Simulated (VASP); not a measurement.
# Antimonene and its bilayer, part 5 of 8

What are the lattice, gap and band positions of antimonene, and what does a second sheet change?

VASP 6.6.1, plane waves and PAW; the level of theory is named at each step.

So far, least gap on mesh and path (eV): step 4 (potential and states of the slab) 1.47.

### 7. With spin-orbit coupling

This step: r2SCAN with rVV10, spin-orbit coupling; plane waves and PAW (Sb) (VASP 6.6.1).

For heavy elements spin-orbit coupling shifts the highest filled levels.

The input, INCAR:

```
SYSTEM = Sb
PREC = Normal
ENCUT = 350
EDIFF = 1E-06
NELM = 120
ISMEAR = 0
SIGMA = 0.03
LREAL = .FALSE.
ALGO = Normal
METAGGA = R2SCAN
LUSE_VDW = .TRUE.
IVDW_NL = 2
BPARAM = 11.95
CPARAM = 0.0093
LASPH = .TRUE.
LNONCOLLINEAR = .TRUE.
MAGMOM = 0 0 0 0 0 0
NBANDS = 22
GGA_COMPAT = .FALSE.
LSORBIT = .TRUE.
LWAVE = .FALSE.
LCHARG = .FALSE.
KPAR = 4
IDIPOL = 3
LDIPOL = .TRUE.
DIPOL = 0.5 0.5 0.5
```

The input, POSCAR:

```
Sb
1.0
    4.0747230263      0.0000000000      0.0000000000
   -2.0373615131      3.5288136542      0.0000000000
    0.0000000000      0.0000000000     22.0000000000
Sb
2
Direct
    0.3333333333      0.6666666667      0.4628440589
    0.6666666667      0.3333333333      0.5371559411
```

The input, KPOINTS:

```
Automatic mesh
0
Gamma
9 9 1
0 0 0
```

The input, KPOINTS_OPT:

```
Line mode
14
Line-mode
Reciprocal
  0.00000000   0.00000000   0.00000000 GAMMA
  0.50000000   0.00000000   0.00000000 M

  0.50000000   0.00000000   0.00000000 M
  0.33333333   0.33333333   0.00000000 K

  0.33333333   0.33333333   0.00000000 K
  0.00000000   0.00000000   0.00000000 GAMMA
```

PAW data sets: Sb (PBE family, release 64).

Started as:

```console
$ mpirun -np 4 vasp_ncl
```

What it wrote:

```text
[... set-up lines as in an earlier step ...]
 entering main loop
       N       E                     dE             d eps       ncg     rms          rms(c)
Total rVV10 correction in eV:      0.5179297    18.5834244
Total rVV10 correction in eV:      0.5179297    18.5834244
Total rVV10 correction in eV:      0.5179297    18.5834244
Total rVV10 correction in eV:      0.5179297    18.5834244
DAV:   1     0.530845785127E+01    0.53085E+01   -0.20909E+03   528   0.425E+02
DAV:   2    -0.464687751743E+02   -0.51777E+02   -0.48714E+02   784   0.939E+01
DAV:   3    -0.519405716963E+02   -0.54718E+01   -0.54364E+01   704   0.346E+01
DAV:   4    -0.520828352316E+02   -0.14226E+00   -0.14219E+00   708   0.689E+00
DAV:   5    -0.520869206774E+02   -0.40854E-02   -0.40854E-02   788   0.130E+00    0.314E+00
Total rVV10 correction in eV:      0.5199750    18.5840423
Total rVV10 correction in eV:      0.5199750    18.5840423
Total rVV10 correction in eV:      0.5199750    18.5840423
Total rVV10 correction in eV:      0.5199750    18.5840423
DAV:   6    -0.508057085382E+02    0.12812E+01   -0.18578E-01   624   0.297E+00    0.223E+00
Total rVV10 correction in eV:      0.5228091    18.5843538
Total rVV10 correction in eV:      0.5228091    18.5843538
Total rVV10 correction in eV:      0.5228091    18.5843538
Total rVV10 correction in eV:      0.5228091    18.5843538
DAV:   7    -0.508106102277E+02   -0.49017E-02   -0.10411E-02   654   0.676E-01    0.130E+00
Total rVV10 correction in eV:      0.5275878    18.5849310
Total rVV10 correction in eV:      0.5275878    18.5849310
Total rVV10 correction in eV:      0.5275878    18.5849310
Total rVV10 correction in eV:      0.5275878    18.5849310
DAV:   8    -0.508113519554E+02   -0.74173E-03   -0.13779E-02   608   0.803E-01    0.214E-01
Total rVV10 correction in eV:      0.5271285    18.5848343
Total rVV10 correction in eV:      0.5271285    18.5848343
Total rVV10 correction in eV:      0.5271285    18.5848343
Total rVV10 correction in eV:      0.5271285    18.5848343
DAV:   9    -0.508119985142E+02   -0.64656E-03   -0.14268E-03   572   0.228E-01    0.101E-01
Total rVV10 correction in eV:      0.5283476    18.5848572
Total rVV10 correction in eV:      0.5283476    18.5848572
Total rVV10 correction in eV:      0.5283476    18.5848572
Total rVV10 correction in eV:      0.5283476    18.5848572
DAV:  10    -0.508126639741E+02   -0.66546E-03   -0.70984E-04   606   0.178E-01    0.265E-02
Total rVV10 correction in eV:      0.5285510    18.5847642
Total rVV10 correction in eV:      0.5285510    18.5847642
Total rVV10 correction in eV:      0.5285510    18.5847642
Total rVV10 correction in eV:      0.5285510    18.5847642
DAV:  11    -0.508128419552E+02   -0.17798E-03   -0.56465E-05   742   0.455E-02    0.146E-02
Total rVV10 correction in eV:      0.5291331    18.5845427
Total rVV10 correction in eV:      0.5291331    18.5845427
[...]
Total rVV10 correction in eV:      0.5299618    18.5834560
Total rVV10 correction in eV:      0.5299618    18.5834560
Total rVV10 correction in eV:      0.5299618    18.5834560
Total rVV10 correction in eV:      0.5299618    18.5834560
DAV: 120    -0.508144550757E+02    0.73181E-05   -0.40199E-05   528   0.657E-02
 -----------------------------------------------------------------------------
|                                                                             |
|           W    W    AA    RRRRR   N    N  II  N    N   GGGG   !!!           |
|           W    W   A  A   R    R  NN   N  II  NN   N  G    G  !!!           |
|           W    W  A    A  R    R  N N  N  II  N N  N  G       !!!           |
|           W WW W  AAAAAA  RRRRR   N  N N  II  N  N N  G  GGG   !            |
|           WW  WW  A    A  R   R   N   NN  II  N   NN  G    G                |
|           W    W  A    A  R    R  N    N  II  N    N   GGGG   !!!           |
|                                                                             |
|     The electronic self-consistency was not achieved in the given           |
|     number of steps (NELM). The forces and other quantities evaluated       |
|     might not be reliable so examine the results carefully. If you find     |
|     spurious results, we suggest increasing NELM, if you were close to      |
|     convergence or switching to a different ALGO or adjusting the           |
|     density mixing parameters otherwise.                                    |
|                                                                             |
 -----------------------------------------------------------------------------

Total rVV10 correction in eV:      0.5299580    18.5834196
Total rVV10 correction in eV:      0.5299580    18.5834196
Total rVV10 correction in eV:      0.5299580    18.5834196
Total rVV10 correction in eV:      0.5299580    18.5834196
Total rVV10 correction in eV:      0.5299611    18.5834527
Total rVV10 correction in eV:      0.5299611    18.5834527
Total rVV10 correction in eV:      0.5299611    18.5834527
Total rVV10 correction in eV:      0.5299611    18.5834527
   1 F= -.50814455E+02 E0= -.50814455E+02  d E =-.987157E-21  mag=     0.0000     0.0000     0.0000
 Start KPOINTS_OPT (optional k-point list driver)
k-point batch [1-12\42]
       N       E                     dE             ncg
DAV:   1    -0.258047014708E+03   -0.12872E+04      536
DAV:   2    -0.801585185401E+03   -0.54354E+03      812
DAV:   3    -0.861696926899E+03   -0.60112E+02      732
[... 3 lines left out ...]
DAV:   7    -0.863226170711E+03   -0.33491E-04      778
DAV:   8    -0.863226171968E+03   -0.12567E-05      622
DAV:   9    -0.863226172024E+03   -0.55983E-07      306
[...]
k-point batch [37-42\42]
       N       E                     dE             ncg
DAV:   1     0.944601575673E+03   -0.27452E+03      264
DAV:   2     0.691022540906E+03   -0.25358E+03      402
DAV:   3     0.658516953120E+03   -0.32506E+02      368
[... 3 lines left out ...]
DAV:   7     0.657618326413E+03   -0.21233E-04      388
DAV:   8     0.657618325189E+03   -0.12239E-05      380
DAV:   9     0.657618325147E+03   -0.41814E-07      202
```

Run time: 22 min. Hardware: 4 MPI ranks of Intel Xeon Platinum 8559C (Emerald Rapids), shared host; peak memory 3.1 GiB.

Parts of OUTCAR (step 7):

```text
 dipolmoment           0.000000      0.000000     -0.000000 electrons x Angstroem

 k-point     1 :       0.0000    0.0000    0.0000
  band No.  band energies     occupation
    ...
      6      -3.7071      1.00000
      7      -2.9611      1.00000
      8      -2.9611      1.00000
      9      -2.5932      1.00000
     10      -2.5930      1.00000
     11      -0.9028      0.00000
     12      -0.9028      0.00000
     13      -0.0262      0.00000
     14      -0.0262      0.00000
     15       0.3999      0.00000
    ...

  Total        0.0283096      0.0283096     -0.0156518      0.0000000      0.0000000      0.0000000
  in kB        0.1433818      0.1433818     -0.0792728      0.0000000      0.0000000      0.0000000
  external PRESSURE =       0.0691636 kB  Pullay stress =       0.0000000 kB

 POSITION                                       TOTAL-FORCE (eV/Angst)
 -----------------------------------------------------------------------------------
     -0.00000      2.35254     10.18257         0.000000      0.000000     -0.001627
      2.03736      1.17627     11.81743        -0.000000     -0.000000      0.001627
 -----------------------------------------------------------------------------------
    total drift:                                0.000000      0.000000      0.000000

  FREE ENERGIE OF THE ION-ELECTRON SYSTEM (eV)
  ---------------------------------------------------
  free  energy   TOTEN  =       -50.8144550757 eV

  energy  without entropy=      -50.8144550757  energy(sigma->0) =      -50.81445508

 vacuum level on the upper side and lower side of the slab         2.219         2.219

 Spin-Orbit-Coupling matrix elements
 Ion:    1  E_soc:     -0.1225670
 Ion:    2  E_soc:     -0.1225670

[... 7 parts as in an earlier step ...]

[... 11 further parts left out ...]
[key lines of the parts left out:]
E-fermi :  -2.4036
```

The electronic loop did not meet EDIFF within NELM cycles, so this run is left out of the comparison.

### 8. A rigid stacking

This step: r2SCAN with rVV10; plane waves and PAW (Sb) (VASP 6.6.1).

System of this step: bilayer of antimonene. The cell holds 4 atoms: 4 Sb. Cell: a = 4.075 Å, b = 4.075 Å, c = 23.370 Å, α = 90.0°, β = 90.0°, γ = 120.0°. upper sheet same orientation, shifted by (0.00, 0.00). Vacuum lies along c.

Two rigid sheets are set at a typed distance in several high-symmetry stackings, to find where to start. The upper sheet is shifted or turned in the plane and never flipped over.

INCAR: that of step 7 with these lines changed.

```diff
@@ -3,3 +3,3 @@
 ENCUT = 350
-EDIFF = 1E-06
+EDIFF = 1E-05
 NELM = 120
@@ -15,7 +15,4 @@
 LASPH = .TRUE.
-LNONCOLLINEAR = .TRUE.
-MAGMOM = 0 0 0 0 0 0
-NBANDS = 22
-GGA_COMPAT = .FALSE.
-LSORBIT = .TRUE.
+NBANDS = 16
+LORBIT = 11
 LWAVE = .FALSE.
```

The input, POSCAR:

```
Sb
1.0
    4.0747230263      0.0000000000      0.0000000000
   -2.0373615131      3.5288136542      0.0000000000
    0.0000000000      0.0000000000     23.3697228168
Sb
4
Direct
    0.3333333300      0.6666666700      0.3637184800
    0.6666666700      0.3333333300      0.4336748700
    0.3333333300      0.6666666700      0.5663251300
    0.6666666700      0.3333333300      0.6362815200
```

KPOINTS is that of step 7.

Started as:

```console
$ mpirun -np 4 vasp_std
```

What it wrote:

```text
[banner, memory and clock lines left out]
running    4 mpi-ranks, on    1 nodes
 distrk:  each k-point on    1 cores,    4 groups
 distr:  one band on    1 cores,    1 groups

 POSCAR found type information on POSCAR Sb
 POSCAR found :  1 types and       4 ions
 [... a notice as in an earlier step ...]

 [... a notice as in an earlier step ...]

 LDA part: xc-table for (None), standard interpolation
 POSCAR, INCAR and KPOINTS ok, starting setup
 FFT: planning ... GRIDC
 FFT: planning ... GRID_SOFT
[... 9 lines left out ...]
DAV:   2    -0.961177091136E+02   -0.10250E+03   -0.99224E+02   536   0.130E+02
DAV:   3    -0.103960275712E+03   -0.78426E+01   -0.77895E+01   536   0.425E+01
DAV:   4    -0.104129878923E+03   -0.16960E+00   -0.16949E+00   528   0.769E+00
DAV:   5    -0.104134741466E+03   -0.48625E-02   -0.48624E-02   600   0.127E+00    0.382E+00
Total rVV10 correction in eV:      0.8741425    37.1675416
Total rVV10 correction in eV:      0.8741425    37.1675416
Total rVV10 correction in eV:      0.8741425    37.1675416
Total rVV10 correction in eV:      0.8741425    37.1675416
DAV:   6    -0.101585375602E+03    0.25494E+01   -0.45337E-01   448   0.451E+00    0.282E+00
Total rVV10 correction in eV:      0.8978592    37.1684134
Total rVV10 correction in eV:      0.8978592    37.1684134
Total rVV10 correction in eV:      0.8978592    37.1684134
Total rVV10 correction in eV:      0.8978592    37.1684134
DAV:   7    -0.101601948735E+03   -0.16573E-01   -0.12941E-01   512   0.225E+00    0.955E-01
Total rVV10 correction in eV:      0.8910707    37.1679396
Total rVV10 correction in eV:      0.8910707    37.1679396
Total rVV10 correction in eV:      0.8910707    37.1679396
Total rVV10 correction in eV:      0.8910707    37.1679396
DAV:   8    -0.101600752689E+03    0.11960E-02   -0.14501E-02   464   0.697E-01    0.139E-01
Total rVV10 correction in eV:      0.8929908    37.1678127
Total rVV10 correction in eV:      0.8929908    37.1678127
Total rVV10 correction in eV:      0.8929908    37.1678127
Total rVV10 correction in eV:      0.8929908    37.1678127
DAV:   9    -0.101601792757E+03   -0.10401E-02   -0.10421E-03   432   0.217E-01    0.481E-02
Total rVV10 correction in eV:      0.8933777    37.1676732
Total rVV10 correction in eV:      0.8933777    37.1676732
Total rVV10 correction in eV:      0.8933777    37.1676732
Total rVV10 correction in eV:      0.8933777    37.1676732
DAV:  10    -0.101602112596E+03   -0.31984E-03   -0.17010E-04   536   0.816E-02    0.260E-02
Total rVV10 correction in eV:      0.8944256    37.1673182
Total rVV10 correction in eV:      0.8944256    37.1673182
Total rVV10 correction in eV:      0.8944256    37.1673182
Total rVV10 correction in eV:      0.8944256    37.1673182
DAV:  11    -0.101602665610E+03   -0.55301E-03   -0.34410E-04   480   0.107E-01    0.695E-03
Total rVV10 correction in eV:      0.8946304    37.1671976
Total rVV10 correction in eV:      0.8946304    37.1671976
Total rVV10 correction in eV:      0.8946304    37.1671976
Total rVV10 correction in eV:      0.8946304    37.1671976
DAV:  12    -0.101602781860E+03   -0.11625E-03   -0.20798E-05   456   0.238E-02    0.687E-03
Total rVV10 correction in eV:      0.8949291    37.1668486
Total rVV10 correction in eV:      0.8949291    37.1668486
Total rVV10 correction in eV:      0.8949291    37.1668486
Total rVV10 correction in eV:      0.8949291    37.1668486
DAV:  13    -0.101603127728E+03   -0.34587E-03   -0.19190E-04   496   0.654E-02    0.373E-03
Total rVV10 correction in eV:      0.8950013    37.1668322
Total rVV10 correction in eV:      0.8950013    37.1668322
Total rVV10 correction in eV:      0.8950013    37.1668322
Total rVV10 correction in eV:      0.8950013    37.1668322
DAV:  14    -0.101603146854E+03   -0.19126E-04   -0.33336E-06   448   0.102E-02    0.161E-03
Total rVV10 correction in eV:      0.8950505    37.1668285
Total rVV10 correction in eV:      0.8950505    37.1668285
Total rVV10 correction in eV:      0.8950505    37.1668285
Total rVV10 correction in eV:      0.8950505    37.1668285
DAV:  15    -0.101603199235E+03   -0.52381E-04   -0.13332E-05   360   0.183E-02    0.797E-04
Total rVV10 correction in eV:      0.8950546    37.1668285
Total rVV10 correction in eV:      0.8950546    37.1668285
Total rVV10 correction in eV:      0.8950546    37.1668285
Total rVV10 correction in eV:      0.8950546    37.1668285
DAV:  16    -0.101603248133E+03   -0.48898E-04   -0.14122E-05   328   0.182E-02    0.580E-04
Total rVV10 correction in eV:      0.8950732    37.1668290
Total rVV10 correction in eV:      0.8950732    37.1668290
Total rVV10 correction in eV:      0.8950732    37.1668290
Total rVV10 correction in eV:      0.8950732    37.1668290
DAV:  17    -0.101603264387E+03   -0.16254E-04   -0.18319E-05   400   0.152E-02    0.358E-04
Total rVV10 correction in eV:      0.8950738    37.1668341
Total rVV10 correction in eV:      0.8950738    37.1668341
Total rVV10 correction in eV:      0.8950738    37.1668341
Total rVV10 correction in eV:      0.8950738    37.1668341
DAV:  18    -0.101603273676E+03   -0.92891E-05   -0.82472E-07   400   0.540E-03
Total rVV10 correction in eV:      0.8950734    37.1668305
Total rVV10 correction in eV:      0.8950734    37.1668305
Total rVV10 correction in eV:      0.8950734    37.1668305
Total rVV10 correction in eV:      0.8950734    37.1668305
Total rVV10 correction in eV:      0.8950744    37.1668306
Total rVV10 correction in eV:      0.8950744    37.1668306
Total rVV10 correction in eV:      0.8950744    37.1668306
Total rVV10 correction in eV:      0.8950744    37.1668306
   1 F= -.10160327E+03 E0= -.10160327E+03  d E =-.309979E-16
```

The job ended after 79 s (4 MPI ranks; peak memory 1.5 GiB).

Parts of OUTCAR (step 8):

```text
   k-points           NKPTS =     12   k-points in BZ     NKDIM =     12   number of bands    NBANDS=     16

   ENCUT  =  350.0 eV  25.72 Ry    5.07 a.u.   6.22  6.22 35.65*2*pi/ulx,y,z

   NELECT =      20.0000    total number of electrons

 E-fermi :  -0.3070

 k-point     1 :       0.0000    0.0000    0.0000
  band No.  band energies     occupation
    ...
      6      -1.0810      2.00000
      7      -1.0810      2.00000
      8      -0.8891      2.00000
      9      -0.8891      2.00000
     10      -0.6398      2.00000
     11       0.9592      0.00000
     12       1.7950      0.00000
     13       1.9775      0.00000
     14       1.9775      0.00000
     15       2.0499      0.00000
    ...

  Total        0.5176587      0.5176587      0.4350960      0.0000000      0.0000000     -0.0000000
  in kB        2.4681621      2.4681621      2.0745088      0.0000000      0.0000000     -0.0000000
  external PRESSURE =       2.3369444 kB  Pullay stress =       0.0000000 kB

 POSITION                                       TOTAL-FORCE (eV/Angst)
 -----------------------------------------------------------------------------------
     -0.00000      2.35254      8.50000        -0.000000     -0.000000     -0.055598
      2.03736      1.17627     10.13486         0.000000     -0.000000     -0.038603
     -0.00000      2.35254     13.23486         0.000000      0.000000      0.038603
      2.03736      1.17627     14.86972        -0.000000      0.000000      0.055598
 -----------------------------------------------------------------------------------
    total drift:                               -0.000000      0.000000      0.000000

  FREE ENERGIE OF THE ION-ELECTRON SYSTEM (eV)
  ---------------------------------------------------
  free  energy   TOTEN  =      -101.6032736760 eV

  energy  without entropy=     -101.6032736760  energy(sigma->0) =     -101.60327368

 vacuum level on the upper side and lower side of the slab         4.010         4.010

[... 3 parts as in an earlier step ...]

[... 13 further parts left out ...]
```

This step gave:

| Quantity | Value |
| --- | --- |
| electronic cycles | 18 |
| electrons | 20 |
| free energy (TOTEN) | -101.6033 eV |
| Fermi energy | -0.307 eV |
| dipole moment | 0, 0, 0 e·Å |
| gap on the k-mesh | 0.4808 eV |
| least direct gap on the k-mesh | 1.515 eV |

Force by atom:

```
atom  x (eV/Å)  y (eV/Å)  z (eV/Å)    size
 Sb1    0.0000    0.0000   -0.0556  0.0556
 Sb2    0.0000    0.0000   -0.0386  0.0386
 Sb3    0.0000    0.0000    0.0386  0.0386
 Sb4    0.0000    0.0000    0.0556  0.0556
```

Energy at zero smearing: -101.60327 eV.

### Getting the failed run to converge

The band run in step 7 didn't reach self-consistency in the 120 steps that NELM allowed.

VASP says so:

```text
 -----------------------------------------------------------------------------
|                                                                             |
|           W    W    AA    RRRRR   N    N  II  N    N   GGGG   !!!           |
|           W    W   A  A   R    R  NN   N  II  NN   N  G    G  !!!           |
|           W    W  A    A  R    R  N N  N  II  N N  N  G       !!!           |
|           W WW W  AAAAAA  RRRRR   N  N N  II  N  N N  G  GGG   !            |
|           WW  WW  A    A  R   R   N   NN  II  N   NN  G    G                |
|           W    W  A    A  R    R  N    N  II  N    N   GGGG   !!!           |
|                                                                             |
|     The electronic self-consistency was not achieved in the given           |
|     number of steps (NELM). The forces and other quantities evaluated       |
|     might not be reliable so examine the results carefully. If you find     |
|     spurious results, we suggest increasing NELM, if you were close to      |
|     convergence or switching to a different ALGO or adjusting the           |
|     density mixing parameters otherwise.                                    |
|                                                                             |
 -----------------------------------------------------------------------------
```

The new tries, beside the failed run:

| run | outcome | wall time |
| --- | --- | --- |
| first run | not converged after 120 cycles | 22 min |
| the same settings | not converged after 120 cycles | 19 min |
| more electronic steps | not converged after 400 cycles | 54 min |
| gentler mixing of the density and more electronic steps | not converged after 400 cycles | 52 min |
| direct minimisation of the orbitals in place of density mixing and more electronic steps | converged after 34 cycles | 11 min |

The first run was on 4 MPI ranks of Intel Xeon Platinum 8559C (Emerald Rapids), shared host. The new runs used another build of VASP 6.6.1, on 16 MPI ranks of AMD EPYC (Zen 4) in a virtual machine, shared host. The input that worked differs from the first in these lines:

```diff
-NELM = 120
+NELM = 400
-ALGO = Normal
+ALGO = All
+ISEARCH = 1
```

VASP rounds the bands to 24 for these ranks. Started by `mpirun -np 16 vasp_ncl`, it ends with:

```text
SDA:  34    -0.508144912542E+02   -0.95156E-10   -0.16546E-09   288   0.255E-05   0.252E-05
Total rVV10 correction in eV:      0.5299602    18.5834196
Total rVV10 correction in eV:      0.5299602    18.5834196
Total rVV10 correction in eV:      0.5299602    18.5834196
Total rVV10 correction in eV:      0.5299602    18.5834196
 gam= 0.000 g(H,U,f)=  0.253E-05 0.175E-07 0.545E-22 ort(H,U,f) = 0.250E-05 0.175E-07 0.545E-22
 gam= 0.000 trial= 0.326  step=  0.0261 mean=  0.3260
Total rVV10 correction in eV:      0.5299598    18.5834196
Total rVV10 correction in eV:      0.5299598    18.5834196
Total rVV10 correction in eV:      0.5299598    18.5834196
Total rVV10 correction in eV:      0.5299598    18.5834196
  continued last = 0.097  step=  0.0147 harm=  0.0165 4th-ord=  0.0147
Total rVV10 correction in eV:      0.5299597    18.5834196
Total rVV10 correction in eV:      0.5299597    18.5834196
```

Among its results: energy -50.8145 eV; gap 1.197 eV. A cycle that is hard to converge can have several self-consistent states close together, and this doesn't show that it found the lowest.

(Part 5 of 8 ends here.)

[Lines on the potential files, build, host, timing and source positions are cut from VASP's logs without a mark.]

[Logs are printed without paths, hosts, clocks, repeated set-up lines and the standing remarks that a program may print on its own settings, such as how far it seeks lower states.]

[Hosts, paths, dates, database ids (printed as entryN), source tags and the programs' standing remarks are cut or masked in the printed files.]

[Runs that stopped without an error message from VASP are left out.]

[In band tables of VASP the shares of atoms and orbitals are scaled to a sum of 1 inside the atoms' spheres.]
